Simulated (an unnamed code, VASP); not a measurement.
# TiSe2: VASP beside the unnamed code, part 2 of 3

Aim: how closely do two programs agree when they are given the same cell, functional and k mesh? The cell is taken from a series of runs on this material, whose earlier steps may have relaxed, scaled, displaced or heated it; both programs get it as it stands.

VASP 6.6.1 and the unnamed code.

So far: Starting point; the unnamed code: zone-centre phonons, PBE, pair 1.

### Step 3. VASP: zone-centre phonons, PBE, pair 1

Level of this step: PBE, no spin polarisation; plane waves and PAW (Ti_sv, Se) (VASP).

The same cell, functional and mesh now go to VASP, with its own data sets.

Lines of VASP's logs that name or quote its potential files are left out.

INCAR

```
SYSTEM = TiSe2
PREC = Accurate
ENCUT = 500
EDIFF = 1E-08
NELM = 120
ISMEAR = 0
SIGMA = 0.01
LREAL = .FALSE.
ALGO = Normal
GGA = PE
NBANDS = 18
LASPH = .TRUE.
LORBIT = 11
LWAVE = .FALSE.
LCHARG = .FALSE.
ISIF = 2
LDIPOL = .TRUE.
IDIPOL = 3
DIPOL = 0.5 0.5 0.328
LVHAR = .TRUE.
IBRION = 8
GGA_COMPAT = .FALSE.
EFERMI = MIDGAP
NELMDL = -8
KPAR = 2
```

POSCAR

```
TiSe2
1.0
    3.4935676251      0.0000000000      0.0000000000
   -1.7467838126      2.9952631300      0.0000000000
    0.0000000000      0.0000000000     30.4600000000
Ti Se
1 2
Direct
    0.3327489604      0.6654979208      0.3282994091
    0.6669588531      0.3339177062      0.3815794162
    0.6669588531      0.3339177062      0.2750194019
```

KPOINTS

```
Automatic mesh
0
Gamma
9 9 1
0 0 0
```

Potentials, in the order of the species: Ti_sv and Se (PBE family, release 64).

On the command line:

```console
mpirun -np 2 vasp_std
```

Numbers of over 12 decimals in the logs are rounded to 6 here.

Log:

```text
[banner, memory and clock lines left out]
running    2 mpi-ranks, on    1 nodes
 distrk:  each k-point on    1 cores,    2 groups
 distr:  one band on    1 cores,    1 groups

 POSCAR found type information on POSCAR TiSe
 POSCAR found :  2 types and       3 ions
 LDA part: xc-table for (Slater+PW92), standard interpolation
 POSCAR, INCAR and KPOINTS ok, starting setup
 FFT: planning ... GRIDC
 FFT: planning ... GRID_SOFT
 FFT: planning ... GRID
 WAVECAR not read
 entering main loop
       N       E                     dE             d eps       ncg     rms          rms(c)
DAV:   1     0.167133467920E+03    0.16713E+03   -0.10172E+04  1116   0.954E+02
DAV:   2     0.379581247427E+01   -0.16334E+03   -0.15987E+03  1178   0.234E+02
DAV:   3    -0.197031404457E+02   -0.23499E+02   -0.23395E+02  1578   0.834E+01
DAV:   4    -0.207867132583E+02   -0.10836E+01   -0.10803E+01  1238   0.167E+01
DAV:   5    -0.208744395287E+02   -0.87726E-01   -0.87672E-01  1402   0.369E+00
DAV:   6    -0.208754680702E+02   -0.10285E-02   -0.10284E-02  1204   0.479E-01
DAV:   7    -0.208754930033E+02   -0.24933E-04   -0.24933E-04  1406   0.700E-02
DAV:   8    -0.208754932281E+02   -0.22483E-06   -0.22471E-06  1244   0.734E-03    0.121E+01
DAV:   9    -0.200849497329E+02    0.79054E+00   -0.36019E+01  1142   0.436E+01    0.148E+01
DAV:  10    -0.185687003604E+02    0.15162E+01   -0.45496E+01  1206   0.407E+01    0.623E+00
DAV:  11    -0.178327824482E+02    0.73592E+00   -0.31798E+00  1024   0.145E+01    0.121E+00
DAV:  12    -0.178506449602E+02   -0.17863E-01   -0.17158E-01  1228   0.275E+00    0.117E+00
DAV:  13    -0.178403909430E+02    0.10254E-01   -0.48042E-02  1150   0.179E+00    0.242E-01
DAV:  14    -0.178401010641E+02    0.28988E-03   -0.16155E-03  1100   0.326E-01    0.168E-01
[...]
DAV:  24    -0.178399151857E+02   -0.59728E-05   -0.30078E-07   992   0.323E-03    0.338E-04
DAV:  25    -0.178399170649E+02   -0.18792E-05   -0.32530E-08  1038   0.626E-04    0.423E-04
DAV:  26    -0.178399190855E+02   -0.20206E-05   -0.81773E-08   904   0.141E-03    0.158E-04
DAV:  27    -0.178399193766E+02   -0.29109E-06   -0.16228E-09   896   0.370E-04    0.706E-05
DAV:  28    -0.178399196701E+02   -0.29348E-06   -0.11507E-09   806   0.158E-04    0.460E-05
DAV:  29    -0.178399197282E+02   -0.58121E-07    0.75772E-10   644   0.150E-04    0.262E-05
DAV:  30    -0.178399197468E+02   -0.18571E-07    0.10796E-09   530   0.650E-05    0.152E-05
DAV:  31    -0.178399197494E+02   -0.25857E-08    0.11874E-09   546   0.314E-05
   1 F= -.17839920E+02 E0= -.17839920E+02  d E =0.000000E+00
 Linear response reoptimize wavefunctions to high precision
DAV:   1    -0.178399197513E+02   -0.19199E-08    0.12129E-09   586   0.204E-05
DAV:   2    -0.178399197513E+02   -0.72760E-11    0.12254E-09   532   0.916E-06
DAV:   3    -0.178399197513E+02    0.72760E-11    0.12213E-09   528   0.406E-06
 Linear response DOF=           6
 Linear response progress:
  Degree of freedom:   1/  6
       N       E                     dE             d eps       ncg     rms          rms(c)
RMM:   1    -0.723652314105E+00   -0.72365E+00    0.10314E+01  1506   0.131E+02
RMM:   2    -0.697391573649E+00    0.26261E-01   -0.28530E-01  2438   0.427E+00    0.217E-01
RMM:   3    -0.694864692190E+00    0.25269E-02   -0.21841E-02  2756   0.911E-01    0.114E-01
RMM:   4    -0.694991017840E+00   -0.12633E-03   -0.15934E-02  3060   0.480E-01    0.355E-02
RMM:   5    -0.696349647358E+00   -0.13586E-02   -0.10604E-03  3122   0.162E-01    0.174E-02
RMM:   6    -0.697104893340E+00   -0.75525E-03   -0.33520E-04  3063   0.742E-02    0.615E-03
RMM:   7    -0.697075750859E+00    0.29142E-04   -0.43542E-05  3206   0.317E-02    0.285E-03
RMM:   8    -0.697032542338E+00    0.43209E-04   -0.13025E-05  3299   0.152E-02    0.141E-03
RMM:   9    -0.697079767161E+00   -0.47225E-04   -0.12740E-06  3372   0.682E-03    0.271E-04
RMM:  10    -0.697076883497E+00    0.28837E-05   -0.39308E-07  3451   0.329E-03    0.128E-04
RMM:  11    -0.697079138599E+00   -0.22551E-05    0.24521E-07  3458   0.177E-03    0.112E-04
RMM:  12    -0.697084802840E+00   -0.56642E-05   -0.54970E-08  3279   0.953E-04    0.476E-05
[...]
RMM:  25    -0.694923280028E+00    0.31614E-07   -0.11121E-07  1835   0.810E-05    0.376E-05
 first order change of Fermi-energy  -0.11241E+01
 force on displaced ion       1 direction 2 :   0.000  -6.683   0.000
 Linear response progress:
  Degree of freedom:   3/  6
       N       E                     dE             d eps       ncg     rms          rms(c)
RMM:   1    -0.782566166475E+00   -0.78257E+00    0.17822E+01   955   0.136E+02
RMM:   2    -0.791351931276E+00   -0.87858E-02   -0.32840E-01  1506   0.392E+00    0.526E-01
RMM:   3    -0.770264094635E+00    0.21088E-01   -0.81218E-02  1566   0.125E+00    0.442E-01
RMM:   4    -0.758550697346E+00    0.11713E-01   -0.19115E-02  1564   0.557E-01    0.128E-01
RMM:   5    -0.758563812749E+00   -0.13115E-04   -0.21098E-03  1608   0.239E-01    0.533E-02
RMM:   6    -0.758827175480E+00   -0.26336E-03   -0.78563E-04  1873   0.110E-01    0.337E-02
RMM:   7    -0.759393309666E+00   -0.56613E-03   -0.16931E-04  1757   0.562E-02    0.101E-02
RMM:   8    -0.759399434091E+00   -0.61244E-05   -0.71161E-05  1915   0.258E-02    0.504E-03
[...]
RMM:  33    -0.759730722438E+00   -0.82057E-08   -0.18514E-06   962   0.171E-04    0.126E-05
RMM:  34    -0.759730721157E+00    0.12813E-08   -0.91461E-07   755   0.156E-04    0.154E-05
RMM:  35    -0.759730723036E+00   -0.18799E-08   -0.73547E-07   734   0.145E-04    0.176E-05
RMM:  36    -0.759730725920E+00   -0.28831E-08   -0.23734E-07   962   0.135E-04    0.186E-05
RMM:  37    -0.759730726501E+00   -0.58158E-09   -0.23398E-07   639   0.126E-04    0.198E-05
RMM:  38    -0.759730725793E+00    0.70856E-09   -0.50521E-07  1004   0.118E-04    0.212E-05
RMM:  39    -0.759730728452E+00   -0.26597E-08   -0.43159E-07   597   0.110E-04    0.226E-05
RMM:  40    -0.759730730224E+00   -0.17717E-08   -0.23718E-07   754   0.101E-04    0.235E-05
 first order change of Fermi-energy   0.39803E+00
 force on displaced ion       1 direction 3 :   0.000  -0.006 -30.986
 Linear response progress:
  Degree of freedom:   4/  6
       N       E                     dE             d eps       ncg     rms          rms(c)
RMM:   1    -0.791996976304E-01   -0.79200E-01   -0.19140E-03  3630   0.142E+00
RMM:   2    -0.748625770975E-01    0.43371E-02   -0.45324E-03  2827   0.364E-01    0.730E-02
RMM:   3    -0.752455608699E-01   -0.38298E-03   -0.11136E-03  3366   0.137E-01    0.439E-02
RMM:   4    -0.757922743393E-01   -0.54671E-03   -0.32979E-04  3290   0.844E-02    0.781E-03
RMM:   5    -0.757601500828E-01    0.32124E-04   -0.96411E-05  3740   0.374E-02    0.504E-03
RMM:   6    -0.757563915268E-01    0.37586E-05   -0.19769E-05  3759   0.163E-02    0.228E-03
RMM:   7    -0.757689617453E-01   -0.12570E-04   -0.15814E-06  3824   0.759E-03    0.125E-03
RMM:   8    -0.757738133744E-01   -0.48516E-05    0.41785E-07  3845   0.373E-03    0.424E-04
RMM:   9    -0.757749242104E-01   -0.11108E-05    0.25860E-06  3854   0.187E-03    0.274E-04
RMM:  10    -0.757752828099E-01   -0.35860E-06    0.12813E-07  3798   0.101E-03    0.140E-04
RMM:  11    -0.757754445871E-01   -0.16178E-06    0.11058E-06  3837   0.571E-04    0.506E-05
RMM:  12    -0.757750107071E-01    0.43388E-06    0.17637E-08  3835   0.313E-04    0.380E-05
RMM:  13    -0.757750792436E-01   -0.68537E-07    0.21479E-07  3933   0.177E-04    0.154E-05
RMM:  14    -0.757750973612E-01   -0.18118E-07    0.59017E-08  3895   0.103E-04    0.188E-05
RMM:  15    -0.757750627985E-01    0.34563E-07    0.95199E-08  3740   0.600E-05    0.687E-06
RMM:  16    -0.757750723946E-01   -0.95960E-08    0.68447E-09  3938   0.340E-05    0.383E-06
 first order change of Fermi-energy  -0.22662E-03
 force on displaced ion       2 direction 1 :  -2.405   0.024  -0.004
 Linear response progress:
  Degree of freedom:   5/  6
       N       E                     dE             d eps       ncg     rms          rms(c)
RMM:   1    -0.788278665983E-01   -0.78828E-01   -0.19984E-03  2192   0.141E+00
RMM:   2    -0.745965015370E-01    0.42314E-02   -0.46106E-03  1745   0.363E-01    0.732E-02
RMM:   3    -0.749803609679E-01   -0.38386E-03   -0.11407E-03  2025   0.135E-01    0.441E-02
RMM:   4    -0.755295297346E-01   -0.54917E-03   -0.30391E-04  1990   0.841E-02    0.817E-03
RMM:   5    -0.755012884442E-01    0.28241E-04   -0.92464E-05  2182   0.391E-02    0.668E-03
RMM:   6    -0.754929438572E-01    0.83446E-05   -0.16924E-05  2092   0.193E-02    0.402E-03
RMM:   7    -0.754979770023E-01   -0.50331E-05   -0.31112E-06  2190   0.961E-03    0.196E-03
RMM:   8    -0.755081430674E-01   -0.10166E-04   -0.86605E-07  2304   0.489E-03    0.910E-04
RMM:   9    -0.755105121417E-01   -0.23691E-05    0.15942E-06  2356   0.228E-03    0.475E-04
RMM:  10    -0.755121861042E-01   -0.16740E-05    0.76849E-07  2365   0.124E-03    0.122E-04
RMM:  11    -0.755121053454E-01    0.80759E-07    0.19248E-06  2394   0.649E-04    0.494E-05
RMM:  12    -0.755121346071E-01   -0.29262E-07   -0.24790E-07  2395   0.348E-04    0.195E-05
RMM:  13    -0.755121290329E-01    0.55742E-08    0.53664E-07  2386   0.189E-04    0.131E-05
RMM:  14    -0.755120676035E-01    0.61429E-07   -0.10099E-07  2374   0.104E-04    0.564E-06
RMM:  15    -0.755120725518E-01   -0.49483E-08    0.12238E-07  2380   0.567E-05    0.245E-06
RMM:  16    -0.755120775605E-01   -0.50087E-08   -0.15615E-08  2361   0.323E-05    0.228E-06
 first order change of Fermi-energy   0.56264E+00
 force on displaced ion       2 direction 2 :   0.000  -2.284  -0.092
 Linear response progress:
  Degree of freedom:   6/  6
       N       E                     dE             d eps       ncg     rms          rms(c)
RMM:   1    -0.160764956105E+00   -0.16076E+00   -0.18227E-01  1970   0.254E+00
RMM:   2    -0.120684889748E+00    0.40080E-01   -0.21070E-02  1771   0.657E-01    0.233E-01
RMM:   3    -0.117640492902E+00    0.30444E-02   -0.14592E-02  1785   0.455E-01    0.210E-01
[... 12 lines left out ...]
RMM:  16    -0.115962187912E+00    0.16755E-05   -0.32179E-08  2170   0.399E-04    0.267E-05
RMM:  17    -0.115961428422E+00    0.75949E-06   -0.12391E-07  2340   0.206E-04    0.184E-05
RMM:  18    -0.115960761643E+00    0.66678E-06    0.14304E-08  2275   0.120E-04    0.981E-06
RMM:  19    -0.115960394633E+00    0.36701E-06   -0.10782E-07  2292   0.737E-05    0.722E-06
RMM:  20    -0.115960204060E+00    0.19057E-06   -0.56354E-08  2204   0.486E-05    0.209E-06
RMM:  21    -0.115960212198E+00   -0.81379E-08   -0.53639E-08  2322   0.252E-05    0.205E-06
 first order change of Fermi-energy   0.10416E+01
 force on displaced ion       2 direction 3 :   0.000  -0.055  -4.967
 Linear response finished
```

Parts of OUTCAR (step 3):

```text
ion  position               nearest neighbor table
   1  0.333  0.665  0.328-   2 2.58   3 2.58   2 2.58   2 2.58   3 2.58   3 2.58
   2  0.667  0.334  0.382-   1 2.58   1 2.58   1 2.58
   3  0.667  0.334  0.275-   1 2.58   1 2.58   1 2.58

  LATTYP: Found a base centered orthorhombic cell.
 ALAT       =     3.4935676251
 B/A-ratio  =     1.7147302995
 C/A-ratio  =     8.7188808887

 Subroutine GETGRP returns: Found  4 space group operations
 (whereof  2 operations were pure point group operations)

The static configuration has the point symmetry C_1h.
 The point group associated with its full space group is C_2v.

 Found     25 irreducible k-points:

   k-points           NKPTS =     25   k-points in BZ     NKDIM =     25   number of bands    NBANDS=     18

   dimension x,y,z NGX =    28 NGY =   28 NGZ =  224
   dimension x,y,z NGXF=    56 NGYF=   56 NGZF=  448

   ENCUT  =  500.0 eV  36.75 Ry    6.06 a.u.   6.37  6.32 55.54*2*pi/ulx,y,z

   NELECT =      24.0000    total number of electrons

 k-points in reciprocal lattice and weights: Automatic mesh
   0.00000000  0.00000000  0.00000000       0.012
   0.11111111  0.00000000  0.00000000       0.049
   0.22222222  0.00000000  0.00000000       0.049
   0.33333333  0.00000000  0.00000000       0.049
   0.44444444  0.00000000  0.00000000       0.049
   0.00000000  0.11111111  0.00000000       0.025
   0.11111111  0.11111111  0.00000000       0.049
   0.22222222  0.11111111  0.00000000       0.049
   0.33333333  0.11111111  0.00000000       0.049
[...]
0.00000000  0.44444444  0.00000000       0.025
   0.11111111  0.44444444  0.00000000       0.025

 dipolmoment           0.000000      0.000000      0.000000 electrons x Angstroem

 average (electrostatic) potential at core
       1 -84.9512       2 -61.2452       3 -61.2452

  Total        0.2014636      0.5362365      0.0623029     -0.0000000      0.0000000      0.0000000
  in kB        1.0126821      2.6954601      0.3131735     -0.0000000      0.0000000      0.0000000
  external PRESSURE =       1.3404386 kB  Pullay stress =       0.0000000 kB

  energy-cutoff  :      500.00
  volume of cell :      318.74
      direct lattice vectors                 reciprocal lattice vectors
     3.493567625  0.000000000  0.000000000     0.286240344  0.166930242  0.000000000
    -1.746783813  2.995263130  0.000000000     0.000000000  0.333860485  0.000000000
     0.000000000  0.000000000 30.460000000     0.000000000  0.000000000  0.032829941

 POSITION                                       TOTAL-FORCE (eV/Angst)
 -----------------------------------------------------------------------------------
     -0.00000      1.99334     10.00000         0.000000     -0.000649      0.000000
      1.74678      1.00017     11.62291        -0.000000      0.000324      0.022769
      1.74678      1.00017      8.37709        -0.000000      0.000324     -0.022769
 -----------------------------------------------------------------------------------
    total drift:                                0.000000      0.000107      0.000004

 Eigenvectors and eigenvalues of the dynamical matrix
 ----------------------------------------------------

   1 f  =   12.842373 THz    80.691009 2PiTHz  428.375453 cm-1    53.111763 meV
             X         Y         Z           dx          dy          dz
     -0.000000  1.993341 10.000000    -0.000000    0.000000    0.981232
      1.746784  1.000171 11.622909     0.000000   -0.001727   -0.136341
      1.746784  1.000171  8.377091    -0.000000    0.001727   -0.136341

   2 f  =    6.795404 THz    42.696784 2PiTHz  226.670286 cm-1    28.103521 meV
             X         Y         Z           dx          dy          dz
     -0.000000  1.993341 10.000000    -0.875802    0.000000    0.000000
      1.746784  1.000171 11.622909     0.341300   -0.000000   -0.000000
      1.746784  1.000171  8.377091     0.341300   -0.000000    0.000000

   3 f  =    6.672737 THz    41.926043 2PiTHz  222.578548 cm-1    27.596210 meV
             X         Y         Z           dx          dy          dz
     -0.000000  1.993341 10.000000    -0.000000   -0.869626   -0.000000
      1.746784  1.000171 11.622909     0.000000    0.338896    0.083810
      1.746784  1.000171  8.377091     0.000000    0.338896   -0.083810

   4 f  =    6.385977 THz    40.124277 2PiTHz  213.013266 cm-1    26.410267 meV
             X         Y         Z           dx          dy          dz
     -0.000000  1.993341 10.000000     0.000000    0.103894   -0.000000
      1.746784  1.000171 11.622909    -0.000000   -0.040338    0.702122
      1.746784  1.000171  8.377091    -0.000000   -0.040338   -0.702122

   5 f  =    2.032091 THz    12.768004 2PiTHz   67.783257 cm-1     8.404049 meV
             X         Y         Z           dx          dy          dz
     -0.000000  1.993341 10.000000    -0.000000   -0.000000    0.000000
      1.746784  1.000171 11.622909    -0.707107    0.000000    0.000000
      1.746784  1.000171  8.377091     0.707107   -0.000000    0.000000

   6 f  =    1.944404 THz    12.217054 2PiTHz   64.858352 cm-1     8.041407 meV
             X         Y         Z           dx          dy          dz
     -0.000000  1.993341 10.000000    -0.000000    0.000000   -0.003911
      1.746784  1.000171 11.622909    -0.000000   -0.707083   -0.005115
      1.746784  1.000171  8.377091     0.000000    0.707083   -0.005115

   7 f/i=    0.002556 THz     0.016061 2PiTHz    0.085264 cm-1     0.010571 meV
             X         Y         Z           dx          dy          dz
     -0.000000  1.993341 10.000000     0.482671   -0.000000   -0.000000
      1.746784  1.000171 11.622909     0.619285   -0.000000    0.000000
      1.746784  1.000171  8.377091     0.619285   -0.000000   -0.000000

   8 f/i=    0.002674 THz     0.016799 2PiTHz    0.089186 cm-1     0.011058 meV
             X         Y         Z           dx          dy          dz
     -0.000000  1.993341 10.000000     0.000000    0.482655   -0.000000
      1.746784  1.000171 11.622909     0.000000    0.619292   -0.000130
      1.746784  1.000171  8.377091     0.000000    0.619292    0.000130

   9 f/i=    4.103953 THz    25.785900 2PiTHz  136.893152 cm-1    16.972580 meV
             X         Y         Z           dx          dy          dz
     -0.000000  1.993341 10.000000     0.000000    0.000000    0.192791
      1.746784  1.000171 11.622909     0.000000   -0.005552    0.693819
      1.746784  1.000171  8.377091    -0.000000    0.005552    0.693819

 ELASTIC MODULI CONTR FROM IONIC RELAXATION (kBar)
 Direction    XX          YY          ZZ          XY          YZ          ZX
 --------------------------------------------------------------------------------
 XX         -48.7769    -28.7226   -124.5703      0.0000     -0.0000     -0.0000
 YY         -28.7226    -50.5908   -125.1509      0.0000      0.0000     -0.0000
 ZZ        -124.5703   -125.1509   -397.8029      0.0000      0.0000     -0.0000
 XY           0.0000      0.0000      0.0000     -9.9136      0.0000     -0.0000
 YZ           0.0000      0.0000      0.0000      0.0000    -32.9441      0.0000
 ZX          -0.0000     -0.0000     -0.0000      0.0000      0.0000    -25.9487
 --------------------------------------------------------------------------------

 vacuum level on the upper side and lower side of the slab         2.088         2.088
```

This run has no spin polarisation, so a moment on Ti, if there is one, isn't seen. The gap is read on the k-mesh alone, so it is an upper bound where the band edges lie off the mesh. Energies printed during the response cycles are not total energies of the cell.

### Step 4. Side by side

Known differences besides the potentials themselves: fixed occupations in the unnamed code, narrow Gaussian smearing in VASP; the unnamed code cuts the interaction across the vacuum, VASP repeats the sheet with a dipole correction (LDIPOL); the data sets hold 44 valence electrons in the unnamed code (on its PAW soft_1 files) and 24 in VASP; the cutoff is 420 eV in the unnamed code and 500 eV in VASP. Total energies have different zeros and are not compared.

The two programs side by side:

```csv
quantity,unnamed code,VASP,difference
frequency 1 of the sorted lists (cm⁻¹),0.0,-136.9,+136.9
```

That frequency is where the two lists differ most. Here are all the zone-centre modes by rising frequency (cm⁻¹; imaginary ones negative). Three are rigid translations and should lie at zero:

```csv
program,modes
unnamed code,"0.0, 0.0, 0.0, 64.2, 67.2, 212.3, 221.5, 225.8, 299.7"
VASP,"-136.9, -0.1, -0.1, 64.9, 67.8, 213.0, 222.6, 226.7, 428.4"
```

Not compared: the zone-centre modes one by one (VASP has an acoustic mode far from zero). Where the cell holds vacuum, a pressure given here is an average over it and none of the material.

### A fault in the set-up: the dipole correction in a response run

The input of VASP's phonon run in step 3 combines linear response (IBRION = 8) with the dipole correction (LDIPOL). VASP doesn't warn of that, but in this version the combination can spoil the modes that move atoms along the normal. The modes show it: a free slab can be moved in any direction at no cost, so three of them must be zero, yet only two lie within 10 cm⁻¹ of zero.

The rerun leaves the dipole correction out. Changes to INCAR:

```diff
-LDIPOL = .TRUE.
-IDIPOL = 3
-DIPOL = 0.5 0.5 0.328
-LVHAR = .TRUE.
-KPAR = 2
+KPAR = 4
```

KPAR shares the k points among the ranks. Before and after:

| run | LDIPOL |
| --- | --- |
| first run | on |
| rerun | off |
| finite displacements | on |

The modes in cm⁻¹, with imaginary ones negative and each column sorted, so that a row need not be the same vibration throughout:

| no. | first run | rerun | finite displacements | unnamed code, unchanged |
| --- | --- | --- | --- | --- |
| 1 | -136.9 | -0.1 | -0.1 | 0.0 |
| 2 | -0.1 | -0.1 | 0.0 | 0.0 |
| 3 | -0.1 | -0.1 | 0.0 | 0.0 |
| 4 | 64.9 | 64.8 | 64.7 | 64.2 |
| 5 | 67.8 | 67.8 | 67.8 | 67.2 |
| 6 | 213.0 | 212.8 | 212.8 | 212.3 |
| 7 | 222.6 | 222.5 | 222.6 | 221.5 |
| 8 | 226.7 | 226.7 | 226.8 | 225.8 |
| 9 | 428.4 | 300.5 | 300.7 | 299.7 |

Finite displacements (IBRION = 6) are an independent check, and do work with the dipole correction. Row by row, the rerun and that check differ by at most 0.3 cm⁻¹. Differences are taken before rounding. The first run was on 2 MPI ranks of Intel Xeon 6975P-C (Granite Rapids), shared host. The new runs used another build of VASP 6.6.1, on 4 MPI ranks of AMD EPYC (Zen 4) in a virtual machine, shared host.

Row by row, the first run and the rerun differ most at no. 1 (-136.9 against -0.1 cm⁻¹) and no. 9 (428.4 against 300.5 cm⁻¹). Row by row, the rerun and the unnamed code differ by at most 1.0 cm⁻¹. The new values replace the first ones. The other numbers above are still those of the first settings.

(Continued in part 3 of 3.)

[Lines on the potential files, build, host, timing and source positions are cut from VASP's logs without a mark.]

[Logs are printed without paths, hosts, clocks, repeated set-up lines and the standing remarks that a program may print on its own settings, such as how far it seeks lower states.]

[Hosts, paths, dates, database ids (printed as entryN), source tags and the programs' standing remarks are cut or masked in the printed files.]

[VASP runs that did not converge can be left out without a line of their own.]
